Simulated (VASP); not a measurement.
# Fe3Co2 (P-6m2) in VASP: single point with PBE

Aim: the single point of Fe3Co2 with PBE.

Everything below comes from runs of VASP 6.6.1. Logs are shortened: lines on timing, memory, paths and dates and some standing lists are left out, and cuts for length are marked.

**1. The cell of the first run**

The structure is hexagonal, space group P-6m2 (No. 187). Conventional cell: a = 2.507 Å, b = 2.507 Å, c = 21.265 Å, α = 90.00°, β = 90.00°, γ = 120.00°. Within 3.3 Å of Fe (site symmetry -6m2) lie 6 Fe at 2.51 Å and 6 Co at 2.56 Å. Within 3.3 Å of Fe (site symmetry 3m) lie 6 Fe at 2.51 Å and 6 Co at 2.56 Å. Within 3.3 Å of Fe (site symmetry 3m) lie 9 Fe at 2.51 to 2.62 Å and 3 Co at 2.57 Å. Fe (site symmetry -6m2) has 12 Fe at 2.51 to 2.62 Å within 3.3 Å. Within 3.3 Å of Co (site symmetry 3m) lie 6 Co at 2.51 Å and 6 Fe at 2.56 Å. Within 3.3 Å of Co (site symmetry 3m) lie 6 Co at 2.51 Å and 6 Fe at 2.56 to 2.57 Å.

**2. Single point, PBE, collinear spin, ferromagnetic start**

The input, INCAR:

```
PREC     = Accurate       # precision mode
ENCUT    = 690            # plane-wave cutoff, eV
EDIFF    = 1E-6           # SCF threshold, eV
ISMEAR   = 0              # smearing method
SIGMA    = 0.1            # smearing width, eV
LREAL    = F              # projectors in reciprocal space
LASPH    = T              # aspherical terms in the spheres
NELM     = 200            # most SCF steps
ALGO     = Normal         # electronic algorithm
ISIF     = 2              # what is computed and relaxed
LWAVE    = F              # write WAVECAR
LCHARG   = F              # write CHGCAR
ISPIN    = 2              # spin polarisation
MAGMOM   = 4 4 4 4 4 4 3 3 3 3 # initial moments
LORBIT   = 11             # projections on sites
LMAXMIX  = 4              # l up to which the mixer works
GGA      = PE             # functional
NBANDS   = 97             # bands
GGA_COMPAT= F
```

The input, KPOINTS:

```
Automatic mesh
0
Gamma
  6 6 1
```

The input, POSCAR:

```
Fe3Co2
1.0
    2.5072242500      0.0000000000      0.0000000000
   -1.2536121250      2.1713198935      0.0000000000
    0.0000000000      0.0000000000     21.2652025518
Fe Co
6 4
Direct
    0.3333333333      0.6666666667      0.0000000000
    0.3333333333      0.6666666667      0.1986389584
    0.3333333333      0.6666666667      0.3973553623
    0.3333333333      0.6666666667      0.6026446377
    0.3333333333      0.6666666667      0.8013610416
    0.6666666667      0.3333333333      0.5000000000
    0.6666666667      0.3333333333      0.0993419921
    0.6666666667      0.3333333333      0.2977749931
    0.6666666667      0.3333333333      0.7022250069
    0.6666666667      0.3333333333      0.9006580079
```

Potentials or basis: VASP PAW PBE potentials, release 64 (Fe_sv, Co_sv).

Launch:

```sh
$ cat potpaw_PBE.64/Fe_sv/POTCAR potpaw_PBE.64/Co_sv/POTCAR > POTCAR
$ mpirun -np 1 vasp_std > vasp.out
```

OUTCAR:

```text
PREC = Accurate
   ENCUT = 690
   EDIFF = 1E-6
   ISMEAR = 0
   LREAL = F
   LASPH = T
   NELM = 200
   ISIF = 2
   ISPIN = 2
   LORBIT = 11
   GGA = PE

 ion  position               nearest neighbor table
   1  0.333  0.667  0.000-
   2  0.333  0.667  0.199-
   3  0.333  0.667  0.397-
   4  0.333  0.667  0.603-
   5  0.333  0.667  0.801-
   6  0.667  0.333  0.500-
   7  0.667  0.333  0.099-
   8  0.667  0.333  0.298-
   9  0.667  0.333  0.702-
  10  0.667  0.333  0.901-

  LATTYP: Found a hexagonal cell.
 ALAT       =     2.5072242500
 C/A-ratio  =     8.4815718226

  Lattice vectors:

 A1 = (   2.5072242500,   0.0000000000,   0.0000000000)
 A2 = (  -1.2536121250,   2.1713198935,   0.0000000000)
 A3 = (   0.0000000000,   0.0000000000,  21.2652025518)

Analysis of symmetry for initial positions (statically):
=====================================================================
 Subroutine PRICEL returns:
 Original cell was already a primitive cell.

 Routine SETGRP: Setting up the symmetry group for a
 hexagonal supercell.

 Subroutine GETGRP returns: Found 12 space group operations
 (whereof 12 operations were pure point group operations)
 out of a pool of 24 trial point group operations.

The static configuration has the point symmetry D_3h.

Analysis of symmetry for dynamics (positions and initial velocities):
=====================================================================
 Subroutine PRICEL returns:
 Original cell was already a primitive cell.

 Routine SETGRP: Setting up the symmetry group for a
 hexagonal supercell.

 Subroutine GETGRP returns: Found 12 space group operations
 (whereof 12 operations were pure point group operations)
 out of a pool of 24 trial point group operations.

The dynamic configuration has the point symmetry D_3h.

Analysis of structural, dynamic, and magnetic symmetry:
=====================================================================
 Subroutine PRICEL returns:
 Original cell was already a primitive cell.

 Routine SETGRP: Setting up the symmetry group for a
 hexagonal supercell.

 Subroutine GETGRP returns: Found 12 space group operations
 (whereof 12 operations were pure point group operations)
 out of a pool of 24 trial point group operations.

The overall configuration has the point symmetry D_3h.

 Subroutine INISYM returns: Found 12 space group operations
 (whereof 12 operations are pure point group operations),
 and found     1 'primitive' translations

----------------------------------------------------------------------------------------

                                     Primitive cell

  volume of cell :     115.7675

  direct lattice vectors                    reciprocal lattice vectors
     2.507224250  0.000000000  0.000000000     0.398847451  0.230274683  0.000000000
    -1.253612125  2.171319894  0.000000000     0.000000000  0.460549366  0.000000000
     0.000000000  0.000000000 21.265202552     0.000000000  0.000000000  0.047025181

  length of vectors
     2.507224250  2.507224250 21.265202552     0.460549366  0.460549366  0.047025181

  position of ions in fractional coordinates (direct lattice)
     0.333333333  0.666666667  0.000000000
     0.333333333  0.666666667  0.198638958
     0.333333333  0.666666667  0.397355362
     0.333333333  0.666666667  0.602644638
     0.333333333  0.666666667  0.801361042
     0.666666667  0.333333333  0.500000000
     0.666666667  0.333333333  0.099341992
     0.666666667  0.333333333  0.297774993
     0.666666667  0.333333333  0.702225007
     0.666666667  0.333333333  0.900658008

  ion indices of the primitive-cell ions
   primitive index   ion index
                 1           1
                 2           2
                 3           3
                 4           4
                 5           5
                 6           6
                 7           7
[... 42 lines left out ...]
   dimension x,y,z NGX =    24 NGY =   24 NGZ =  192
   dimension x,y,z NGXF=    48 NGYF=   48 NGZF=  384
   ions per type =               6   4
   NGX,Y,Z   is equivalent  to a cutoff of  15.91, 15.91, 15.01 a.u.
   NGXF,Y,Z  is equivalent  to a cutoff of  31.83, 31.83, 30.02 a.u.
 SYSTEM =  unknown system
   PREC   = accura    normal or accurate (medium, high low for compatibility)
   ISTART =      0    job   : 0-new  1-cont  2-samecut
   ICHARG =      2    charge: 1-file 2-atom 10-const
   ISPIN  =      2    spin polarized calculation?
   LNONCOLLINEAR =      F non collinear calculations
   LSORBIT =      F    spin-orbit coupling
   LASPH  =      T    aspherical Exc in radial PAW
   ENCUT  =  690.0 eV  50.71 Ry    7.12 a.u.   5.37  5.37 45.55*2*pi/ulx,y,z
   NELM   =    200;   NELMIN=  2; NELMDL= -5     # of ELM steps
   EDIFF  = 0.1E-05   stopping-criterion for ELM
   LREAL  =      F    real-space projection
   EDIFFG = 0.1E-04   stopping-criterion for IOM
   NSW    =      0    number of steps for IOM
   IBRION =     -1    ionic relax: 0-MD 1-quasi-New 2-CG
   NFREE  =      0    steps in history (QN), initial steepest desc. (CG)
   ISIF   =      2    stress and relaxation
   ISYM   =      2    0-nonsym 1-usesym 2-fastsym
   POTIM  = 0.5000    time-step for ionic-motion
   TEBEG  =    0.0;   TEEND  =   0.0 temperature during run
   PSTRESS=    0.0 pullay stress
   NELECT =     164.0000    total number of electrons
   NUPDOWN=      -1.0000    fix difference up-down
   EMIN   =  10.00;   EMAX   =-10.00  energy-range for DOS
   EFERMI =   0.00;   METHOD = LEGACY
   ISMEAR =     0;   SIGMA  =   0.10  broadening in eV -4-tet -1-fermi 0-gaus
   EFERMI_NEDOS =   21; number of points for ismear=-14 and -15
   IALGO  =     38    algorithm
   IMIX   =      4    mixing-type and parameters
     AMIX     =   0.40;   BMIX     =  1.00
     AMIX_MAG =   1.60;   BMIX_MAG =  1.00
  volume/ion in A,a.u.               =      11.58        78.12
  Fermi-wavevector in a.u.,A,eV,Ry     =   1.838628  3.474504 45.995230  3.380554
  Thomas-Fermi vector in A             =   2.891351
   LORBIT       =     11    0 simple, 1 ext, 2 COOP (PROOUT), +10 PAW based schemes
   GGA     = PE    functional components
   LHFCALC =     F    Hartree Fock is set to
   AEXX    =    0.0000 exact exchange contribution
   IVDW    =     0    specifies the selected vdW correction
   LEPSILON=     F    determine dielectric tensor
   LRPA    =     F    only Hartree local field effects (RPA)
 spin polarized calculation
 Gauss-broadening in eV      SIGMA  =   0.10
  energy-cutoff  :      690.00
  volume of cell :      115.77
 maximum number of plane-waves:      4831
 NGX is ok and might be reduce to    24
   NGX = 11   NGY = 11   NGZ = 91

 number of electron     163.9999953 magnetization      22.0268800

 Free energy of the ion-electron system (eV)
  ---------------------------------------------------
  ext. energy  EPLUGINS =         0.00000000
  ---------------------------------------------------
  free energy    TOTEN  =       -77.50728164 eV

  energy without entropy =      -77.45411441  energy(sigma->0) =      -77.48069803

 E-fermi :  11.5820     XC(G=0): -13.5491

 val. band max:       11.5783571819   @ k =   0.1667   0.0000   0.0000
 cond. band min:      11.5855811554   @ k =   0.3333  -0.0000   0.0000
 fundamental gap:      0.0072239735
 Fermi energy:        11.5819749754

 spin component 1

 k-point     1 :       0.0000    0.0000    0.0000
  band No.  band energies     occupation
      1     -84.4645      1.00000
      2     -84.4644      1.00000
      3     -84.4220      1.00000
      4     -84.4220      1.00000
      5     -76.6235      1.00000
      6     -76.6148      1.00000
[... 668 lines left out ...]
     93      16.8291      0.00000
     94      17.0457      0.00000
 Fermi energy:        11.5819749754

 spin component 2

 k-point     1 :       0.0000    0.0000    0.0000
  band No.  band energies     occupation
      1     -82.2945      1.00000
      2     -82.2945      1.00000
      3     -82.2777      1.00000
      4     -82.2777      1.00000
      5     -73.6197      1.00000
      6     -73.6197      1.00000
[... 668 lines left out ...]
     93      17.8940      0.00000
     94      17.9529      0.00000
 [bands above 94 left out]

------------------------ aborting loop because EDIFF is reached ----------------------------------------

  FORCE on cell =-STRESS in cart. coord.  units (eV):
  Direction    XX          YY          ZZ          XY          YZ          ZX
  --------------------------------------------------------------------------------------
  -------------------------------------------------------------------------------------
  Total       -1.1581052     -1.1581052     -1.2229097      0.0000000      0.0000000     -0.0000000
  in kB      -16.0277326    -16.0277326    -16.9246018      0.0000000      0.0000000     -0.0000000
  external PRESSURE =     -16.3266890 kB  Pullay stress =       0.0000000 kB

 VOLUME and BASIS-vectors are now :
 -----------------------------------------------------------------------------
  energy-cutoff  :      690.00
  volume of cell :      115.77
      direct lattice vectors                 reciprocal lattice vectors
     2.507224250  0.000000000  0.000000000     0.398847451  0.230274683  0.000000000
    -1.253612125  2.171319894  0.000000000     0.000000000  0.460549366  0.000000000
     0.000000000  0.000000000 21.265202552     0.000000000  0.000000000  0.047025181

 POSITION                                       TOTAL-FORCE (eV/Angst)
 -----------------------------------------------------------------------------------
     -0.00000      1.44755      0.00000        -0.000000     -0.000000     -0.000000
     -0.00000      1.44755      4.22410         0.000000      0.000000      0.011347
     -0.00000      1.44755      8.44984         0.000000      0.000000      0.006193
     -0.00000      1.44755     12.81536         0.000000      0.000000     -0.006193
     -0.00000      1.44755     17.04110         0.000000      0.000000     -0.011347
      1.25361      0.72377     10.63260        -0.000000     -0.000000     -0.000000
      1.25361      0.72377      2.11253         0.000000     -0.000000      0.003474
      1.25361      0.72377      6.33225         0.000000      0.000000      0.009304
      1.25361      0.72377     14.93296        -0.000000      0.000000     -0.009304
      1.25361      0.72377     19.15267         0.000000      0.000000     -0.003474
 -----------------------------------------------------------------------------------
    total drift:                                0.000000     -0.000000      0.000000

  FREE ENERGIE OF THE ION-ELECTRON SYSTEM (eV)
  ---------------------------------------------------
  free  energy   TOTEN  =       -77.5072816441 eV

  energy  without entropy=      -77.4541144085  energy(sigma->0) =      -77.48069803

 total charge

# of ion       s       p       d       tot
------------------------------------------
    1        2.185   6.029   5.530  13.744
    2        2.185   6.029   5.530  13.744
    3        2.184   6.029   5.525  13.738
    4        2.184   6.029   5.525  13.738
    5        2.185   6.029   5.530  13.744
    6        2.184   6.029   5.521  13.734
    7        2.241   6.112   6.680  15.032
    8        2.240   6.111   6.683  15.034
    9        2.240   6.111   6.683  15.034
   10        2.241   6.112   6.680  15.032
--------------------------------------------------
tot         22.068  60.620  59.886 142.574

 magnetization (x)

# of ion       s       p       d       tot
------------------------------------------
    1        0.000  -0.002   2.508   2.507
    2        0.000  -0.002   2.491   2.489
    3       -0.001  -0.003   2.520   2.516
    4       -0.001  -0.003   2.520   2.516
    5        0.000  -0.002   2.491   2.489
    6       -0.002  -0.005   2.530   2.523
    7       -0.008  -0.015   1.789   1.767
    8       -0.008  -0.014   1.768   1.746
    9       -0.008  -0.014   1.768   1.746
   10       -0.008  -0.015   1.789   1.767
--------------------------------------------------
tot         -0.033  -0.074  22.174  22.067
```

It took 19 min on 1 thread of Intel Xeon Platinum 8375C at 2.90GHz (Ice Lake), shared host; peak memory 0.48 GiB.

Results:

* Free energy: -77.5073 eV
* Pressure: -1.6 GPa
* Largest force: 0.011 eV/Å
* Net moment: 22.03 μB per cell
* Site moments: Fe +2.51, +2.49, +2.52 (equal values listed once); Co +1.77, +1.75 (equal values listed once) μB
* Valence electrons inside the program's atomic spheres: Fe 13.74, 13.73 (equal values listed once); Co 15.03

Forces on the atoms (eV/Å):
```
Fe   0.000  0.000  0.000
Fe   0.000  0.000  0.011
Fe   0.000  0.000  0.006
Fe   0.000  0.000 -0.006
Fe   0.000  0.000 -0.011
Fe   0.000  0.000  0.000
Co   0.000  0.000  0.003
Co   0.000  0.000  0.009
Co   0.000  0.000 -0.009
Co   0.000  0.000 -0.003
```

Stress tensor (GPa, compression positive):
```
-1.60  0.00  0.00
 0.00 -1.60  0.00
 0.00  0.00 -1.69
```

Levels at points of the mesh, in eV from the Fermi level:
Spin up:
```
           k point  band 92  band 93  band 94  band 95  band 96  band 97
(0.00, 0.00, 0.00)    -0.86    -0.86    -0.76    -0.75    -0.75    -0.60
(0.50, 0.00, 0.00)     1.03     1.13     1.18     1.47     2.20     2.23
```
Spin down:
| k point | band 69 | band 70 | band 71 | band 72 | band 73 | band 74 |
| --- | --- | --- | --- | --- | --- | --- |
| (0.00, 0.00, 0.00) | -0.12 | -0.12 | -0.06 | -0.06 | 0.02 | 0.02 |
| (0.50, 0.00, 0.00) | 0.08 | 0.29 | 0.35 | 0.37 | 0.73 | 1.17 |

Caveat: the k points lie up to 0.48 Å⁻¹ apart; the highest band isn't always empty, so the run may have too few bands.

A second look at the settings:

The output of the VASP run above holds a warning:

```
Your highest band is occupied at some k-points! Unless you are
performing a calculation for an insulator or semiconductor, without
unoccupied bands, you have included TOO FEW BANDS!! Please increase
the parameter NBANDS in file INCAR to ensure that the highest band
is unoccupied at all k-points. It is always recommended to include
a few unoccupied bands to accelerate the convergence of
molecular-dynamics runs (even for insulators or semiconductors),
since the presence of unoccupied bands improves wavefunction
prediction and helps to suppress 'band-crossings'.
```

With 97 bands the highest one wasn't always empty. A run without an empty band can't tell whether further states should be occupied, and if they should, its results are off.

The run was repeated with this line in the INCAR, all else as before:

```
NBANDS = 136
```

The warning no longer appears.

|  | first run | second run |
| --- | --- | --- |
| energy per atom, σ → 0 (eV) | -7.7481 | -7.7541 |
| pressure (GPa) | -1.63 | -1.30 |
| size of the cell's net moment (μB) | 22.03 | 22.20 |
| largest force on an atom (eV/Å) | 0.011 | 0.008 |

With the change the net moment rises by 0.17 μB and the energy per atom falls by 0.0060 eV. As far as this setting goes, the second run's values are the better ones. The other settings and the input cell are as before, and weren't tested.

Both runs used VASP 6.6.1, the later one in a build with local bug fixes that don't change this comparison. The second took 46 min on one core of an Intel Xeon Platinum 8375C, on a shared host.
